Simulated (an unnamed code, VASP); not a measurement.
**Mo2C in two plane-wave programs**

Aim: how closely do two programs agree when they are given the same cell, functional and k mesh? The cell is taken from a series of runs on this material, whose earlier steps may have relaxed, scaled, displaced or heated it; both programs get it as it stands.

Program: the unnamed code. Level of theory: plane waves, with VASP 6.6.1 beside it; PBEsol. Results are calculated unless marked as measured.

## Step 1: The starting structure

The cell holds 3 atoms: 1 C and 2 Mo. Its edges and angles: a = 2.871 Å, b = 2.871 Å, c = 28.600 Å, α = 90.0°, β = 90.0°, γ = 120.0°. Vacuum lies along c.

As a file:

```xyz
3
Lattice="2.8711 0.0000 0.0000 -1.4356 2.4864 0.0000 0.0000 0.0000 28.6000" Properties=species:S:1:pos:R:3
C     0.0000    0.0000   10.0000
Mo    0.0000    1.6576   11.2629
Mo    1.4356    0.8288    8.7371
```

## Step 2: VASP: zone-centre phonons, PBEsol

Second derivatives magnify differences that forces hide, and they need a tight electronic threshold.

Lines of VASP's logs that name or quote its potential files are left out.

The input, INCAR:

```
SYSTEM = Mo2C
PREC = Accurate
ENCUT = 600
EDIFF = 1E-08
NELM = 120
ISMEAR = 1
SIGMA = 0.2
LREAL = .FALSE.
ALGO = Normal
GGA = PS
NBANDS = 22
LASPH = .TRUE.
LORBIT = 11
LWAVE = .FALSE.
LCHARG = .FALSE.
ISIF = 2
LDIPOL = .TRUE.
IDIPOL = 3
DIPOL = 0.5 0.5 0.35
LVHAR = .TRUE.
IBRION = 8
GGA_COMPAT = .FALSE.
NELMDL = -8
KPAR = 2
```

The input, POSCAR:

```
Mo2C
1.0
    2.8711019592      0.0000000000      0.0000000000
   -1.4355509796      2.4864472335      0.0000000000
    0.0000000000      0.0000000000     28.6000000000
C Mo
1 2
Direct
    0.0000000000      0.0000000000      0.3496503497
    0.3333333333      0.6666666667      0.3938090038
    0.6666666667      0.3333333333      0.3054916956
```

The input, KPOINTS:

```
Automatic mesh
0
Gamma
18 18 1
0 0 0
```

The projector-augmented-wave data sets are C and Mo_sv (PBE family, release 64).

Command:

```console
$ mpirun -np 2 vasp_std
```

Numbers of over 12 decimals in the logs are rounded to 6 here.

The log of the run:

```text
[banner, memory and clock lines left out]
running    2 mpi-ranks, on    1 nodes
 distrk:  each k-point on    1 cores,    2 groups
 distr:  one band on    1 cores,    1 groups

 POSCAR found type information on POSCAR C Mo
 POSCAR found :  2 types and       3 ions
|                                                                             |
|               ----> ADVICE to this user running VASP <----                  |
|                                                                             |
|     You enforced a specific xc type in the INCAR file but a different       |
|     [... a line on the potential file left out ...]
|     I HOPE YOU KNOW WHAT YOU ARE DOING!                                     |
|                                                                             |

 LDA part: xc-table for (Slater+PW92), standard interpolation
 POSCAR, INCAR and KPOINTS ok, starting setup
 FFT: planning ... GRIDC
 FFT: planning ... GRID_SOFT
 FFT: planning ... GRID
 WAVECAR not read
 entering main loop
       N       E                     dE             d eps       ncg     rms          rms(c)
DAV:   1     0.291490782216E+03    0.29149E+03   -0.19342E+04  2212   0.131E+03
DAV:   2    -0.210203806185E+02   -0.31251E+03   -0.30226E+03  2188   0.341E+02
DAV:   3    -0.352206883548E+02   -0.14200E+02   -0.13540E+02  2054   0.669E+01
DAV:   4    -0.356808347519E+02   -0.46015E+00   -0.45081E+00  2028   0.110E+01
DAV:   5    -0.356943756474E+02   -0.13541E-01   -0.13495E-01  2014   0.158E+00
DAV:   6    -0.356950672401E+02   -0.69159E-03   -0.69135E-03  2190   0.283E-01
DAV:   7    -0.356950714664E+02   -0.42263E-05   -0.42234E-05  2008   0.282E-02
DAV:   8    -0.356950716025E+02   -0.13603E-06   -0.13578E-06  2198   0.410E-03    0.368E+01
DAV:   9    -0.309597879074E+02    0.47353E+01   -0.26580E+01  1742   0.339E+01    0.683E+00
DAV:  10    -0.307012786372E+02    0.25851E+00   -0.18462E+00  1718   0.985E+00    0.523E+00
DAV:  11    -0.306399583847E+02    0.61320E-01   -0.23297E-01  2030   0.320E+00    0.426E-01
DAV:  12    -0.306377653025E+02    0.21931E-02   -0.16973E-02  1964   0.719E-01    0.220E-01
DAV:  13    -0.306373840164E+02    0.38129E-03   -0.26746E-03  2046   0.420E-01    0.772E-02
DAV:  14    -0.306375709015E+02   -0.18689E-03   -0.45830E-04  2052   0.143E-01    0.452E-02
[...]
DAV:  21    -0.306389981701E+02   -0.85874E-05   -0.22923E-07  1700   0.162E-03    0.688E-04
DAV:  22    -0.306390151372E+02   -0.16967E-04   -0.90812E-07  1512   0.187E-03    0.625E-04
DAV:  23    -0.306390211258E+02   -0.59886E-05   -0.25583E-07  1568   0.157E-03    0.716E-04
DAV:  24    -0.306390239114E+02   -0.27855E-05   -0.93562E-08  1640   0.937E-04    0.132E-04
DAV:  25    -0.306390245705E+02   -0.65908E-06   -0.14592E-08  1460   0.316E-04    0.413E-05
DAV:  26    -0.306390248061E+02   -0.23559E-06   -0.52412E-09  1312   0.197E-04    0.433E-05
DAV:  27    -0.306390248404E+02   -0.34333E-07   -0.38489E-10  1230   0.999E-05    0.243E-05
DAV:  28    -0.306390248459E+02   -0.54597E-08    0.23302E-10  1180   0.520E-05
   1 F= -.30639025E+02 E0= -.30638997E+02  d E =-.830897E-04
 Linear response reoptimize wavefunctions to high precision
DAV:   1    -0.306390248472E+02   -0.13406E-08    0.24177E-10  1184   0.376E-05
DAV:   2    -0.306390248472E+02   -0.21828E-10    0.39233E-10  1192   0.126E-05
 Linear response DOF=           4
 Linear response progress:
  Degree of freedom:   1/  4
       N       E                     dE             d eps       ncg     rms          rms(c)
RMM:   1    -0.126611031023E+00   -0.12661E+00   -0.13319E-02  8704   0.176E+00
RMM:   2    -0.116056874771E+00    0.10554E-01   -0.96966E-03  6183   0.425E-01    0.279E-01
RMM:   3    -0.116356300373E+00   -0.29943E-03   -0.15528E-03  6291   0.185E-01    0.148E-01
RMM:   4    -0.117300253616E+00   -0.94395E-03   -0.79476E-04  6332   0.138E-01    0.212E-02
RMM:   5    -0.117185997691E+00    0.11426E-03   -0.46127E-05  6847   0.365E-02    0.420E-03
RMM:   6    -0.117185006105E+00    0.99159E-06   -0.47049E-06  7308   0.835E-03    0.185E-03
RMM:   7    -0.117175157354E+00    0.98488E-05   -0.34130E-07  6800   0.255E-03    0.450E-04
RMM:   8    -0.117182092402E+00   -0.69350E-05   -0.35282E-08  7179   0.105E-03    0.173E-04
RMM:   9    -0.117181897090E+00    0.19531E-06    0.13881E-08  7562   0.303E-04    0.198E-05
RMM:  10    -0.117181851639E+00    0.45451E-07   -0.88954E-10  7722   0.710E-05    0.555E-06
RMM:  11    -0.117181857370E+00   -0.57306E-08   -0.39213E-09  7533   0.210E-05    0.222E-06
 first order change of Fermi-energy   0.39644E-02
 force on displaced ion       1 direction 1 : -14.875   0.000   0.000
 Linear response progress:
  Degree of freedom:   2/  4
       N       E                     dE             d eps       ncg     rms          rms(c)
RMM:   1    -0.170539302049E+00   -0.17054E+00   -0.94311E-02  4611   0.234E+00
RMM:   2    -0.152206307996E+00    0.18333E-01   -0.25050E-02  2528   0.719E-01    0.831E-01
RMM:   3    -0.216632228402E+00   -0.64426E-01   -0.99713E-02  3103   0.103E+00    0.130E+00
RMM:   4    -0.143440522045E+00    0.73192E-01   -0.49184E-02  3010   0.101E+00    0.582E-01
RMM:   5    -0.142947643247E+00    0.49288E-03    0.17365E-03  2371   0.185E-01    0.271E-01
RMM:   6    -0.141463966931E+00    0.14837E-02   -0.10497E-03  2374   0.152E-01    0.933E-03
RMM:   7    -0.141438518906E+00    0.25448E-04   -0.42553E-05  2807   0.353E-02    0.597E-03
RMM:   8    -0.141437912502E+00    0.60640E-06   -0.92439E-07  2613   0.777E-03    0.284E-03
RMM:   9    -0.141451787694E+00   -0.13875E-04   -0.16918E-06  2603   0.424E-03    0.123E-03
RMM:  10    -0.141473048933E+00   -0.21261E-04   -0.80566E-07  2579   0.293E-03    0.102E-03
RMM:  11    -0.141474890325E+00   -0.18414E-05   -0.53119E-07  2888   0.128E-03    0.380E-04
RMM:  12    -0.141471748065E+00    0.31423E-05   -0.71392E-07  2642   0.111E-03    0.275E-04
RMM:  13    -0.141470881430E+00    0.86664E-06   -0.35156E-07  2669   0.697E-04    0.175E-04
RMM:  14    -0.141469129924E+00    0.17515E-05   -0.62602E-08  2836   0.331E-04    0.835E-05
RMM:  15    -0.141468185986E+00    0.94394E-06   -0.79252E-08  2917   0.275E-04    0.591E-05
RMM:  16    -0.141468119319E+00    0.66667E-07   -0.13438E-07  2755   0.796E-05    0.233E-05
RMM:  17    -0.141468023476E+00    0.95843E-07    0.84061E-09  2950   0.116E-04    0.134E-05
RMM:  18    -0.141468045947E+00   -0.22472E-07    0.15311E-08  2854   0.302E-05    0.133E-05
RMM:  19    -0.141468224430E+00   -0.17848E-06   -0.21338E-09  2880   0.415E-05    0.918E-06
RMM:  20    -0.141468389869E+00   -0.16544E-06    0.33371E-10  2673   0.236E-05    0.543E-06
RMM:  21    -0.141468574326E+00   -0.18446E-06    0.38439E-09  2511   0.249E-05    0.238E-06
RMM:  22    -0.141468623582E+00   -0.49256E-07    0.31371E-09  2314   0.102E-05    0.632E-07
RMM:  23    -0.141468636969E+00   -0.13387E-07    0.25588E-09  2289   0.501E-06    0.226E-07
RMM:  24    -0.141468635306E+00    0.16625E-08    0.38165E-10  2075   0.296E-06    0.588E-08
 first order change of Fermi-energy  -0.29162E-01
 force on displaced ion       1 direction 3 :   0.000  -0.000  -0.852
 Linear response progress:
  Degree of freedom:   3/  4
       N       E                     dE             d eps       ncg     rms          rms(c)
RMM:   1    -0.744524373889E+00   -0.74452E+00    0.37387E+00  7394   0.207E+01
RMM:   2    -0.541561386230E+00    0.20296E+00   -0.30325E-01 10421   0.386E+00    0.206E-01
RMM:   3    -0.539851749345E+00    0.17096E-02   -0.11856E-02 14393   0.640E-01    0.116E-01
RMM:   4    -0.538322450358E+00    0.15293E-02   -0.19262E-03 15535   0.237E-01    0.416E-02
RMM:   5    -0.538110831932E+00    0.21162E-03   -0.32424E-04 16834   0.806E-02    0.812E-03
RMM:   6    -0.538206562577E+00   -0.95731E-04   -0.21008E-04 15204   0.325E-02    0.112E-02
RMM:   7    -0.538234784069E+00   -0.28221E-04   -0.28302E-04 14945   0.182E-02    0.308E-03
RMM:   8    -0.538329025261E+00   -0.94241E-04   -0.22446E-04 14001   0.128E-02    0.138E-03
RMM:   9    -0.538334801988E+00   -0.57767E-05   -0.12334E-04 15993   0.566E-03    0.369E-04
RMM:  10    -0.538328414505E+00    0.63875E-05   -0.75826E-05 15059   0.319E-03    0.121E-04
RMM:  11    -0.538328165203E+00    0.24930E-06   -0.48983E-05 16019   0.181E-03    0.130E-04
RMM:  12    -0.538330641347E+00   -0.24761E-05   -0.31379E-05 14858   0.123E-03    0.458E-05
RMM:  13    -0.538331393836E+00   -0.75249E-06   -0.18860E-05 16351   0.737E-04    0.430E-05
RMM:  14    -0.538331890897E+00   -0.49706E-06   -0.11713E-05 16122   0.466E-04    0.394E-05
RMM:  15    -0.538332115600E+00   -0.22470E-06   -0.72812E-06 16785   0.298E-04    0.406E-05
 first order change of Fermi-energy   0.45279E-04
 force on displaced ion       2 direction 1 :  -7.468   0.001  -0.001
 Linear response progress:
  Degree of freedom:   4/  4
       N       E                     dE             d eps       ncg     rms          rms(c)
RMM:   1    -0.113994750486E+01   -0.11399E+01    0.38311E+00  2058   0.205E+01
RMM:   2    -0.929781986125E+00    0.21017E+00   -0.42673E-01  2380   0.406E+00    0.157E+00
RMM:   3    -0.206077532718E+01   -0.11310E+01   -0.13669E+00  3088   0.432E+00    0.588E+00
RMM:   4    -0.778139793552E+00    0.12826E+01   -0.53102E-01  3332   0.306E+00    0.668E-01
RMM:   5    -0.768802380955E+00    0.93374E-02   -0.56056E-02  3549   0.907E-01    0.154E-01
RMM:   6    -0.769439555785E+00   -0.63717E-03   -0.80370E-03  3496   0.361E-01    0.581E-02
RMM:   7    -0.769747863512E+00   -0.30831E-03   -0.14650E-03  3476   0.150E-01    0.233E-02
RMM:   8    -0.769844006257E+00   -0.96143E-04   -0.22049E-04  3301   0.666E-02    0.110E-02
RMM:   9    -0.769925593019E+00   -0.81587E-04   -0.27403E-05  3493   0.302E-02    0.626E-03
RMM:  10    -0.770039999752E+00   -0.11441E-03   -0.98656E-06  2995   0.184E-02    0.454E-03
RMM:  11    -0.770111067848E+00   -0.71068E-04    0.75386E-06  3315   0.983E-03    0.209E-03
RMM:  12    -0.770139706012E+00   -0.28638E-04    0.22820E-06  3196   0.686E-03    0.201E-03
RMM:  13    -0.770131645613E+00    0.80604E-05    0.74713E-06  2999   0.442E-03    0.921E-04
RMM:  14    -0.770127167226E+00    0.44784E-05    0.46847E-06  3393   0.262E-03    0.638E-04
[...]
RMM:  20    -0.770087394970E+00   -0.11962E-05    0.95889E-07  3235   0.149E-04    0.291E-05
RMM:  21    -0.770088379562E+00   -0.98459E-06    0.44119E-07  2809   0.911E-05    0.205E-05
RMM:  22    -0.770090032272E+00   -0.16527E-05    0.26196E-07  3138   0.873E-05    0.128E-05
RMM:  23    -0.770090565404E+00   -0.53313E-06    0.13496E-07  3245   0.379E-05    0.798E-06
RMM:  24    -0.770091019689E+00   -0.45429E-06    0.81155E-08  2851   0.326E-05    0.207E-06
RMM:  25    -0.770091067311E+00   -0.47622E-07    0.49997E-08  2797   0.167E-05    0.824E-07
RMM:  26    -0.770091101662E+00   -0.34351E-07    0.54238E-08  2720   0.113E-05    0.449E-07
RMM:  27    -0.770091096476E+00    0.51864E-08    0.31422E-08  2796   0.672E-06    0.230E-07
 first order change of Fermi-energy   0.26106E+00
 force on displaced ion       2 direction 3 :   0.000   0.000 -48.032
 Linear response finished
```

Hardware: 2 MPI ranks of Intel Xeon Platinum 8488C (Sapphire Rapids), shared host.

From OUTCAR (step 2):

```text
ion  position               nearest neighbor table
   1  0.000  0.000  0.350-   2 2.08   3 2.08   2 2.08   3 2.08   3 2.08   2 2.08
   2  0.333  0.667  0.394-   1 2.08   1 2.08   1 2.08   3 3.02   3 3.02   3 3.02
   3  0.667  0.333  0.305-   1 2.08   1 2.08   1 2.08   2 3.02   2 3.02   2 3.02

  LATTYP: Found a hexagonal cell.
 ALAT       =     2.8711019592
 C/A-ratio  =     9.9613320622

 Subroutine GETGRP returns: Found 12 space group operations
 (whereof  6 operations were pure point group operations)

The static configuration has the point symmetry C_3v.
 The point group associated with its full space group is D_3d.

 Found     37 irreducible k-points:

   k-points           NKPTS =     37   k-points in BZ     NKDIM =     37   number of bands    NBANDS=     22

   dimension x,y,z NGX =    24 NGY =   24 NGZ =  240
   dimension x,y,z NGXF=    48 NGYF=   48 NGZF=  480

   ENCUT  =  600.0 eV  44.10 Ry    6.64 a.u.   5.73  5.73 57.12*2*pi/ulx,y,z

   NELECT =      32.0000    total number of electrons

 k-points in reciprocal lattice and weights: Automatic mesh
   0.00000000  0.00000000  0.00000000       0.003
   0.05555556  0.00000000  0.00000000       0.019
   0.11111111  0.00000000  0.00000000       0.019
   0.16666667 -0.00000000  0.00000000       0.019
   0.22222222 -0.00000000  0.00000000       0.019
   0.27777778 -0.00000000  0.00000000       0.019
   0.33333333 -0.00000000  0.00000000       0.019
   0.38888889 -0.00000000  0.00000000       0.019
   0.44444444 -0.00000000  0.00000000       0.019
[...]
0.33333333  0.27777778  0.00000000       0.037
   0.33333333  0.33333333  0.00000000       0.006

 dipolmoment           0.000000      0.000000     -0.000000 electrons x Angstroem

 average (electrostatic) potential at core
       1 -57.4726       2 -83.4828       3 -83.4828

  Total        0.4240389      0.4240389      0.0270390      0.0000000      0.0000000      0.0000000
  in kB        3.3275332      3.3275332      0.2121818      0.0000000      0.0000000      0.0000000
  external PRESSURE =       2.2890827 kB  Pullay stress =       0.0000000 kB

  energy-cutoff  :      600.00
  volume of cell :      204.17
      direct lattice vectors                 reciprocal lattice vectors
     2.871101959  0.000000000  0.000000000     0.348298324  0.201090131  0.000000000
    -1.435550980  2.486447233  0.000000000     0.000000000  0.402180262  0.000000000
     0.000000000  0.000000000 28.600000000     0.000000000  0.000000000  0.034965035

 POSITION                                       TOTAL-FORCE (eV/Angst)
 -----------------------------------------------------------------------------------
      0.00000      0.00000     10.00000         0.000000      0.000000     -0.000000
     -0.00000      1.65763     11.26294         0.000000      0.000000      0.029132
      1.43555      0.82882      8.73706        -0.000000     -0.000000     -0.029132
 -----------------------------------------------------------------------------------
    total drift:                               -0.000000      0.000000      0.000004

 Eigenvectors and eigenvalues of the dynamical matrix
 ----------------------------------------------------

   1 f  =   22.978853 THz   144.380394 2PiTHz  766.492042 cm-1    95.032859 meV
             X         Y         Z           dx          dy          dz
      0.000000  0.000000 10.000000    -0.000000    0.000000    0.623733
     -0.000000  1.657631 11.262938     0.000000   -0.000000   -0.552701
      1.435551  0.828816  8.737062     0.000000   -0.000000   -0.552701

   2 f  =   17.934356 THz   112.684879 2PiTHz  598.225707 cm-1    74.170501 meV
             X         Y         Z           dx          dy          dz
      0.000000  0.000000 10.000000     0.970070   -0.000001    0.000000
     -0.000000  1.657631 11.262938    -0.171703    0.000000    0.000000
      1.435551  0.828816  8.737062    -0.171703    0.000000   -0.000000

   3 f  =   17.934356 THz   112.684879 2PiTHz  598.225707 cm-1    74.170501 meV
             X         Y         Z           dx          dy          dz
      0.000000  0.000000 10.000000     0.000001    0.970070   -0.000000
     -0.000000  1.657631 11.262938    -0.000000   -0.171703    0.000000
      1.435551  0.828816  8.737062    -0.000000   -0.171703    0.000000

   4 f  =    6.471738 THz    40.663131 2PiTHz  215.873951 cm-1    26.764947 meV
             X         Y         Z           dx          dy          dz
      0.000000  0.000000 10.000000    -0.000000    0.000000   -0.000000
     -0.000000  1.657631 11.262938     0.000000   -0.000000    0.707107
      1.435551  0.828816  8.737062    -0.000000    0.000000   -0.707107

   5 f  =    4.368358 THz    27.447204 2PiTHz  145.712747 cm-1    18.066070 meV
             X         Y         Z           dx          dy          dz
      0.000000  0.000000 10.000000     0.000000   -0.000000    0.000000
     -0.000000  1.657631 11.262938     0.707107    0.000013    0.000000
      1.435551  0.828816  8.737062    -0.707107   -0.000013    0.000000

   6 f  =    4.368358 THz    27.447204 2PiTHz  145.712747 cm-1    18.066070 meV
             X         Y         Z           dx          dy          dz
      0.000000  0.000000 10.000000    -0.000000    0.000000    0.000000
     -0.000000  1.657631 11.262938    -0.000013    0.707107    0.000000
      1.435551  0.828816  8.737062     0.000013   -0.707107   -0.000000

   7 f/i=    0.002098 THz     0.013181 2PiTHz    0.069976 cm-1     0.008676 meV
             X         Y         Z           dx          dy          dz
      0.000000  0.000000 10.000000     0.000440    0.242825   -0.000000
     -0.000000  1.657631 11.262938     0.001243    0.685942   -0.000000
      1.435551  0.828816  8.737062     0.001243    0.685942    0.000000

   8 f/i=    0.002098 THz     0.013181 2PiTHz    0.069976 cm-1     0.008676 meV
             X         Y         Z           dx          dy          dz
      0.000000  0.000000 10.000000    -0.242825    0.000440    0.000000
     -0.000000  1.657631 11.262938    -0.685942    0.001243    0.000000
      1.435551  0.828816  8.737062    -0.685942    0.001243    0.000000

   9 f/i=   17.545884 THz   110.244040 2PiTHz  585.267689 cm-1    72.563913 meV
             X         Y         Z           dx          dy          dz
      0.000000  0.000000 10.000000    -0.000000   -0.000000   -0.781638
     -0.000000  1.657631 11.262938    -0.000000   -0.000000   -0.441046
      1.435551  0.828816  8.737062    -0.000000   -0.000000   -0.441046

 ELASTIC MODULI CONTR FROM IONIC RELAXATION (kBar)
 Direction    XX          YY          ZZ          XY          YZ          ZX
 --------------------------------------------------------------------------------
 XX        -401.7325   -286.2134   -347.1973     -0.0000     78.2072      0.0000
 YY        -286.2134   -401.7325   -347.1973     -0.0000    -78.2072      0.0000
 ZZ        -347.1973   -347.1973   -350.4519     -0.0000      0.0000      0.0000
 XY          -0.0000     -0.0000     -0.0000    -57.7596      0.0000     89.2279
 YZ          78.2072    -78.2072      0.0000      0.0000   -105.8936     -0.0000
 ZX           0.0000      0.0000      0.0000     89.2279     -0.0000   -137.8408
 --------------------------------------------------------------------------------

 vacuum level on the upper side and lower side of the slab         3.149         3.149
```

Energies printed during the response cycles are not total energies of the cell. The PAW data sets were made with PBE, which is usual practice but a small mismatch for other functionals.

## Going back: the dipole correction in a response run

The input of VASP's phonon run in step 2 combines linear response (IBRION = 8) with the dipole correction (LDIPOL). VASP doesn't warn of that, but in this version the combination can spoil the modes that move atoms along the normal. The modes show it: a free slab can be moved in any direction at no cost, so three of them must be zero, yet only two lie within 10 cm⁻¹ of zero.

The rerun leaves the dipole correction out. Changes to INCAR:

```diff
-LDIPOL = .TRUE.
-IDIPOL = 3
-DIPOL = 0.5 0.5 0.35
-LVHAR = .TRUE.
-KPAR = 2
+KPAR = 4
```

KPAR shares the k points among the ranks. The runs of the test:

| run | LDIPOL |
| --- | --- |
| first run | on |
| rerun | off |
| finite displacements | on |

The modes in cm⁻¹, with imaginary ones negative and each column sorted, so that a row need not be the same vibration throughout:

| no. | first run | rerun | finite displacements |
| --- | --- | --- | --- |
| 1 | -585.3 | -0.1 | 0.0 |
| 2 | -0.1 | -0.1 | 0.0 |
| 3 | -0.1 | -0.1 | 0.0 |
| 4 | 145.7 | 145.3 | 145.4 |
| 5 | 145.7 | 145.3 | 145.4 |
| 6 | 215.9 | 216.1 | 216.0 |
| 7 | 598.2 | 598.2 | 598.1 |
| 8 | 598.2 | 598.2 | 598.1 |
| 9 | 766.5 | 704.7 | 704.7 |

Finite displacements (IBRION = 6) are an independent check, and do work with the dipole correction. Row by row, the rerun and that check differ by at most 0.2 cm⁻¹. The first run was on 2 MPI ranks of Intel Xeon Platinum 8488C (Sapphire Rapids), shared host. The new runs used another build of VASP 6.6.1, on 4 MPI ranks of AMD EPYC (Zen 3) in a virtual machine, shared host.

Row by row, the first run and the rerun differ most at no. 1 (-585.3 against -0.1 cm⁻¹) and no. 9 (766.5 against 704.7 cm⁻¹). The new values replace the first ones. The other numbers above are still those of the first settings.

[end of part 1 of 2]

[Lines on the potential files, build, host, timing and source positions are cut from VASP's logs without a mark.]

[Logs are printed without paths, hosts, clocks, repeated set-up lines and the standing remarks that a program may print on its own settings, such as how far it seeks lower states.]

[Hosts, paths, dates, database ids (printed as entryN), source tags and the programs' standing remarks are cut or masked in the printed files.]

[VASP runs that did not converge can be left out without a line of their own.]
